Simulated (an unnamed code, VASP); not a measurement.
# Cross-check of SiC (Moissanite 3C) between VASP and the unnamed code, part 2 of 2

One calculation is typed for both programs; each brings its own data sets. How far apart do they land? The cell is taken from a series of runs on this material, whose earlier steps may have relaxed, scaled, displaced or heated it; both programs get it as it stands.

VASP 6.6.1 and the unnamed code.

So far: The structure; VASP: G0W0 gap, PBE0 form with 90 % exact exchange with an exact-exchange share of 0.9.

## (3) the unnamed code: G0W0 gap, PBE0 form with 90 % exact exchange with an exact-exchange share of 0.9

Level of this step: the unnamed code beside VASP: G0W0 on Kohn-Sham DFT, plane waves, PBE0 form with 90 % exact exchange (unnamed code).

The unnamed code runs on its PAW soft_1 files.

The same cell, functional and mesh now go to the unnamed code, which takes its cutoff from its data sets.

input.yaml

```yaml
crystal:
  lattice:
    - [0.0, 2.179, 2.179]
    - [2.179, 0.0, 2.179]
    - [2.179, 2.179, 0.0]
  atoms:
    - { symbol: Si, position: [0.0, 0.0, 0.0] }
    - { symbol: C, position: [0.25, 0.25, 0.25] }
kpoints:
  mp_grid: { grid: [8, 8, 8] }
hamiltonian:
  xc: { exchange: pbe, correlation: pbe, exx: { coeff: 0.9 } }
  pseudopotentials: { kind: paw, paw: { folder: soft_1 } }
scf:
  occupations: { method: fixed }
gw:
  n_empty_bands: 86
  ecut_chi: 150.0
  qp_bands: [v2, c2]
  qp_kpoints: band_edges
  screening: { model: contour_deformation }
```

Run with:

```sh
$ dft run input.yaml --threads 3 --pin off --max-ram 92160MiB --backend cuda --events-out ev --progress --plain --runs-dir out --devices 1 --max-vram 13GiB
```

Numbers of over 12 decimals in the logs are rounded to 6 here.

Output:

```text
GPUs: using 1 of 1 available (devices: 1).
Engine: dft, x86_64-unknown-linux-gnu
Pseudopotentials: kind: paw
Pseudopotential: Si, paw, valence charge 4, recommended cutoff 420 eV (normal), soft_1/Si.paw
Pseudopotential: C, paw, valence charge 4, recommended cutoff 420 eV (normal), soft_1/C.paw
Functional definition: unnamed
  parameter a_1 = 0.9
  exchange = (1 - a_1)*pbe_x + a_1*exact_x
  correlation = pbe_c
davidson cushion auto → on  (no smearing: the cushion is to keep the highest requested band from converging to the state above it; pin scf.eigensolver.cushion to override)
device memory: the entry about to start is reckoned to put 0.4 GiB on a device that reports 46.1 GiB free (of which the cap on the GPU budget leaves the run 13.0 GiB)
GPU FFT provider: cuFFT
GPU libraries: cuBLAS 13.8.2, cuFFT 12.4.0, cuSOLVER 12.3.4
Crystal: 2 atoms, lattice volume = 20.692 Å³
Basis set: ecut = 420 eV, 411 PW (Γ)
Bands: 8, of which v1, the nominal top of the filled ones, is band 4 counted from 1 (3 counted from 0)
Symmetry: 24 space group operations
Space group: F-43m (ITA 216), of the structure as read, at distance tolerance 2.7e-5 Å
k-points: 29 of 512 (time reversal used)
Non-local potential: Si, projectors of the file, l = 0: 2, l = 1: 2, l = 2: 1
Non-local potential: C, projectors of the file, l = 0: 2, l = 1: 2, l = 2: 1
PAW form: soft (Blöchl's): semilocal exchange-correlation on the pseudo side does not see the compensation charge
PAW frozen core: Si, regenerated for the run's functional, and the local potential with it (the file was generated under x = pbe(κ = 0.804, μ = 0.219515), c = pbe(β = 0.066725))
PAW frozen core: C, regenerated for the run's functional, and the local potential with it (the file was generated under x = pbe(κ = 0.804, μ = 0.219515), c = pbe(β = 0.066725))
PAW one-centre angular grid: Si, 110 points (default); XC on 64 Gauss nodes
PAW one-centre angular grid: C, 110 points (default); XC on 64 Gauss nodes
Initial density: superposition of atomic densities (chi_scale 0.1, normalization cell, long waves kept (reshape's long-wave potential 0.00 eV rms))
Initial wavefunctions: pseudopotential atomic-orbital guess
GPU buffer pool allocated for 13824 grid points (all kernels)
GPU transforms: local potential and band sums: pruned to the plane-wave sphere, on 24×24×24
Functional: x = pbe(κ = 0.804, μ = 0.219515), c = pbe(β = 0.066725), warm-up for x = 0.1 pbe(κ = 0.804, μ = 0.219515) + 0.9 exact, c = pbe(β = 0.066725)
SCF iter   1: F=—  HF=-888.650476 eV  |F-HF|=—  |Δ(HF+E_count)|=         —  Δρ=1.39e-1  dr2=4.89e0  ethr=1.00e-1  ⟨swp⟩=4.2  Hψ=915  notcnv=0
preconditioner: auto → none  [insulator: Δε(μ)=3.268 eV  Ē_g=14.756 eV  n_scr=0 (ndim 8)  ℏωp=23.1 eV  f_vac=0.000]
iter 2 solved again at ethr=3.77e-3 eV; its pass at ethr=6.11e-2 eV (dr2=3.02e-1 eV) is discarded
SCF iter   2: F=—  HF=-887.217204 eV  |F-HF|=—  |Δ(HF+E_count)|=    1.43e0  Δρ=4.91e-2  dr2=3.05e-1  ethr=3.77e-3  ⟨swp⟩=2.3  Hψ=1214  notcnv=0
SCF iter   3: F=—  HF=-887.141849 eV  |F-HF|=—  |Δ(HF+E_count)|=   7.54e-2  Δρ=2.00e-2  dr2=4.13e-2  ethr=3.77e-3  ⟨swp⟩=2.0  Hψ=580  notcnv=0
SCF iter   4: F=—  HF=-887.141149 eV  |F-HF|=—  |Δ(HF+E_count)|=   7.00e-4  Δρ=1.61e-3  dr2=6.55e-4  ethr=5.16e-4  ⟨swp⟩=2.5  Hψ=597  notcnv=0
SCF iter   5: F=-887.141107 eV  HF=-887.141105 eV  |F-HF|=1.82e-6  |Δ(HF+E_count)|=   4.41e-5  Δρ=1.37e-4  dr2=1.81e-6  ethr=8.19e-6  ⟨swp⟩=3.6  Hψ=782  notcnv=0
SCF 1 stopped early in 5 iterations: F = -887.141107 eV  dr2 = 1.81e-6
  greatest PAW one-centre occupation: 0.647 electrons in one spin orbital (limit 2), on the C atom at site 1 (counted from 0), in its partial waves of l = 0
device memory: the entry about to start is reckoned to put 1.1 GiB on a device that reports 45.2 GiB free (of which the cap on the GPU budget leaves the run 13.0 GiB)
GPU FFT provider: cuFFT
GPU libraries: cuBLAS 13.8.2, cuFFT 12.4.0, cuSOLVER 12.3.4
Initial density: handed on by an earlier stage of this run
Initial wavefunctions: those handed on with the density
GPU buffer pool allocated for 13824 grid points (all kernels)
GPU transforms: local potential and band sums: pruned to the plane-wave sphere, on 24×24×24
Functional: x = 0.1 pbe(κ = 0.804, μ = 0.219515) + 0.9 exact, c = pbe(β = 0.066725)
Exchange kernel: α = 0.9000, full range, Wigner–Seitz truncation, v(0) = 16722.1931 eV·Å³, q-mesh 8×8×8, nearest image of the exchange supercell L = 24.65 Å, pair-density grid 15×15×15, without the augmentation charges, whose exchange is taken in its separable form by FFT convolution over the k-point mesh (sized by the pseudopotential files, 18×18×18 at the most), smooth part of the exact exchange by density-matrix convolution in up to 1.84 GiB of GPU memory as planned if the GPU has room (build and FFT work areas not counted)
Frozen-core exchange: fock
[...]
Frozen-core exchange: fock
SCF iter   1: F=—  HF=-890.560350 eV  |F-HF|=—  |Δ(HF+E_count)|=         —  Δρ=4.76e-5  dr2=3.15e-7  ethr=1.24e-7  ⟨swp⟩=2.9  Hψ=636  notcnv=0
preconditioner: auto → none  [insulator: Δε(μ)=7.427 eV  Ē_g=23.987 eV  n_scr=0 (ndim 8)  ℏωp=23.1 eV  f_vac=0.000]
SCF iter   2: F=-890.560349 eV  HF=-890.560349 eV  |F-HF|=5.38e-8  |Δ(HF+E_count)|=   8.19e-8  Δρ=2.20e-5  dr2=5.44e-8  ethr=3.53e-9  ⟨swp⟩=3.6  Hψ=669  notcnv=0  defer=1
[...]
Exchange-term sweep: 24 of 29 (spin, k) points
Exchange-term sweep: 25 of 29 (spin, k) points
Exchange-term sweep: 27 of 29 (spin, k) points
Exchange-term sweep: 28 of 29 (spin, k) points
Exchange-term sweep: 29 of 29 (spin, k) points
G₀W₀ screening: q 1/29
[... further progress lines ...]
hybrid SCF converged: 3 outer / 13 inner (+5 warm-up), last move |dexx| = 1.80e-7 eV, tail = 1.27e-7 eV
Stability not checked: this state was not tested for a lower state beside it, because the functional holds exact exchange (a hybrid, or Hartree-Fock), whose exchange loop this test does not read (fock_operator; see scf.lower_state_search)
Free energy (F): -890.560349 eV
Frozen-core exchange: fock
Harris-Foulkes:  -890.560350 eV  (|F-HF|=5.38e-8)
Internal energy: -890.560349 eV  (E = F + TS)
E sigma→0 (E₀):  -890.560349 eV
Fermi energy:    5.733470 eV
--- Per-component energies (eV) ---
  E_band       = -18.293078
  E_kinetic    = 133.908904
  E_local      = -92.835423  (includes V_loc(G=0)·N_el)
  E_nonlocal   = 41.659372
  E_hartree    = 32.150544
  E_xc         = -20.369888
  E_vxc        = -21.587133  (∫ρ·V_xc dr)
  E_exx        = -67.093043  (= α·E_x^exact, valence–valence)
  E_paw        = -632.932317  (= ΣΔE_a)
  E_vpaw       = -9.555195  (= ΣTr[D̂ρ^β])
  E_aug_tail   = 0.000051  (compensation charges beyond the density's cutoff)
  E_ewald      = -284.783780
  E_core_change = -0.264770  (= ΣΔE_core)
  E_smearing   = -0.000000  (= −TS)
  E_closure    = -0.000000  (closes the sum)
  Σ components = -890.560349   (vs F -890.560349, Δ=1.14e-13)
--- Band table (eV; the first three rows and the last of 29) ---
  k-point 0: bands = ["-15.3325", "5.7335", "5.7335", "5.7335", "19.5749", "20.6030"]
  k-point 1: bands = ["-14.9349", "3.8028", "5.4730", "5.4730", "19.6884", "21.0802"]
  k-point 2: bands = ["-13.7751", "-0.0256", "4.9308", "4.9308", "19.0615", "21.3604"]
  k-point 28: bands = ["-8.6890", "-3.6172", "-0.9067", "-0.2597", "17.8819", "22.9773"]
  guard bands above this table: 2 of the run's 8 bands. The solve was not asked for them (output.publish_guard_bands: true or output.eigenvalues: true publishes all)
--- G₀W₀: contour deformation, 5 samples at zero and on the imaginary axis and 3 off it, 512 q-points, 86 empty bands' worth ---
  eigenvalues of the whole cell's RPA ε∞ on this k-mesh (on a slab, of 1 + 4πα/V) = 3.3708, 3.3708, 3.3708; static W/v taken at q = 0 is 0.296664
  bands read: the sum over 90 bands ends inside a degenerate multiplet in 5 slots, whose members it reads at an even weight; the widest, k=1: bands 90 to 91 (counted from 1) at 1/2 each
  gw.qp_kpoints: band_edges: 13 of 29 stored k-points solved, in 2 passes; an edge of the gap read off the rows below is read off those points alone
    valence top: of the k-points left out ik 6 came nearest to being solved in a further pass, in band 4 (counted from 1, as in the quasiparticle table): it holds the edge there only if its correction is more favourable than any solved in that band by at least 0.759 eV; those differ by 0.516 eV
    conduction bottom: of the k-points left out ik 27 came nearest to being solved in a further pass, in band 5 (counted from 1, as in the quasiparticle table): it holds the edge there only if its correction is more favourable than any solved in that band by at least 1.238 eV; those differ by 0.780 eV
    ik  band        ε_KS         Σx   Σc(E_QP)       V_xc       Z   E_QP_lin       E_QP  E_QP is
     0     3      5.7335   -18.5115     1.3654   -19.4015  0.8756     7.9771     7.9888  root
     0     4      5.7335   -18.5115     1.3654   -19.4015  0.8756     7.9771     7.9888  root
     0     5     19.5749    -8.6215    -4.1659   -10.7576  0.8719    17.5579    17.5450  root
     0     6     20.6030    -7.7358    -3.9629    -9.7836  0.8815    18.6986    18.6879  root
     1     3      5.4730   -18.5310     1.3935   -19.4229  0.8752     7.7462     7.7584  root
     1     4      5.4730   -18.5310     1.3935   -19.4229  0.8752     7.7462     7.7584  root
     1     5     19.6884    -8.0775    -4.0386   -10.1875  0.8773    17.7710    17.7599  root
     1     6     21.0802    -7.6509    -4.0374    -9.7019  0.8794    19.1057    19.0938  root
     2     3      4.9308   -18.6078     1.4603   -19.4989  0.8743     7.2688     7.2822  root
     2     4      4.9308   -18.6078     1.4603   -19.4989  0.8743     7.2688     7.2822  root
     2     5     19.0615    -8.1829    -3.9293   -10.2604  0.8808    17.2193    17.2097  root
     2     6     21.3604    -7.0629    -4.0912    -9.1387  0.8787    19.3578    19.3450  root
     3     3      4.4813   -18.7034     1.5217   -19.5887  0.8734     6.8740     6.8884  root
     3     4      4.4813   -18.7034     1.5217   -19.5887  0.8734     6.8740     6.8884  root
     3     5     18.5794    -8.4132    -3.8742   -10.4672  0.8820    16.7681    16.7591  root
     3     6     20.7194    -6.5373    -4.0128    -8.6333  0.8818    18.8138    18.8027  root
     4     3      4.3153   -18.7454     1.5454   -19.6281  0.8730     6.7287     6.7435  root
     4     4      4.3153   -18.7454     1.5454   -19.6281  0.8730     6.7287     6.7435  root
     4     5     18.4183    -8.5153    -3.8559   -10.5595  0.8823    16.6154    16.6066  root
     4     6     20.3747    -6.4238    -3.9729    -8.5236  0.8831    18.5118    18.5016  root
     5     3      4.8264   -18.4465     1.4587   -19.3495  0.8743     7.1746     7.1881  root
     5     4      4.8264   -18.4465     1.4587   -19.3495  0.8743     7.1746     7.1881  root
     5     5     19.1342    -7.4654    -3.8968    -9.5680  0.8827    17.3490    17.3399  root
     5     6     20.8510    -8.4108    -4.2095   -10.4948  0.8712    18.7401    18.7255  root
[...]
18     3      0.4165   -18.3116     1.9590   -19.2409  0.8639     3.2776     3.3047  root
    18     4      1.7779   -18.6447     1.8412   -19.5360  0.8674     4.4883     4.5104  root
    18     5     14.2507    -6.5976    -3.4815    -8.7265  0.8902    12.9024    12.8982  root
    18     6     18.0588    -7.0381    -3.7226    -9.1308  0.8888    16.4357    16.4290  root
    20     3      1.4598   -18.6671     1.8826   -19.5559  0.8666     4.2080     4.2313  root
    20     4      1.4598   -18.6671     1.8826   -19.5559  0.8666     4.2080     4.2313  root
    20     5     13.1613    -6.5042    -3.3927    -8.6472  0.8920    11.9151    11.9116  root
    20     6     16.7211    -7.0152    -3.6008    -9.1149  0.8923    15.2253    15.2200  root
```

It took 1.7 min on 1 × NVIDIA H100 80GB HBM3 (shared by up to 6 runs) with 3 threads of AMD EPYC 7R13 (Zen 3), shared host; peak memory 1.4 GiB.

## (4) Comparison

Known differences besides the potentials themselves: exact exchange at q = 0 is treated differently, which shows on coarse meshes; VASP keeps PBE cores, the unnamed code makes them for the functional; fixed occupations in the unnamed code, narrow Gaussian smearing in VASP; the cutoff is 420 eV in the unnamed code and 440 eV in VASP; the unnamed code integrates over frequency by contour deformation, VASP on a grid of NOMEGA points; the unnamed code's G0W0 levels solve the quasiparticle equation, VASP's are linearised. Total energies have different zeros and are not compared.

The two programs side by side:

```
                   quantity  unnamed  VASP  difference
  G0W0 gap on the mesh (eV)    3.92  3.99       -0.06
Kohn-Sham gap under it (eV)    7.43  7.47       -0.04
```

## (5) Outcome

| Property | Result |
| --- | --- |
| difference in G0W0 gap on the mesh (G0W0 gap, PBE0 form with 90 % exact exchange with an exact-exchange share of 0.9) | -0.064 eV |

What this shows: The difference in G0W0 gap on the mesh is -0.064 eV (G0W0 gap, PBE0 form with 90 % exact exchange with an exact-exchange share of 0.9). How closely two codes agree says nothing of how well the functional describes the real material.

[Lines on the potential files, build, host, timing and source positions are cut from VASP's logs without a mark.]

[Logs are printed without paths, hosts, clocks, repeated set-up lines and the standing remarks that a program may print on its own settings, such as how far it seeks lower states.]

[Hosts, paths, dates, database ids (printed as entryN), source tags and the programs' standing remarks are cut or masked in the printed files.]
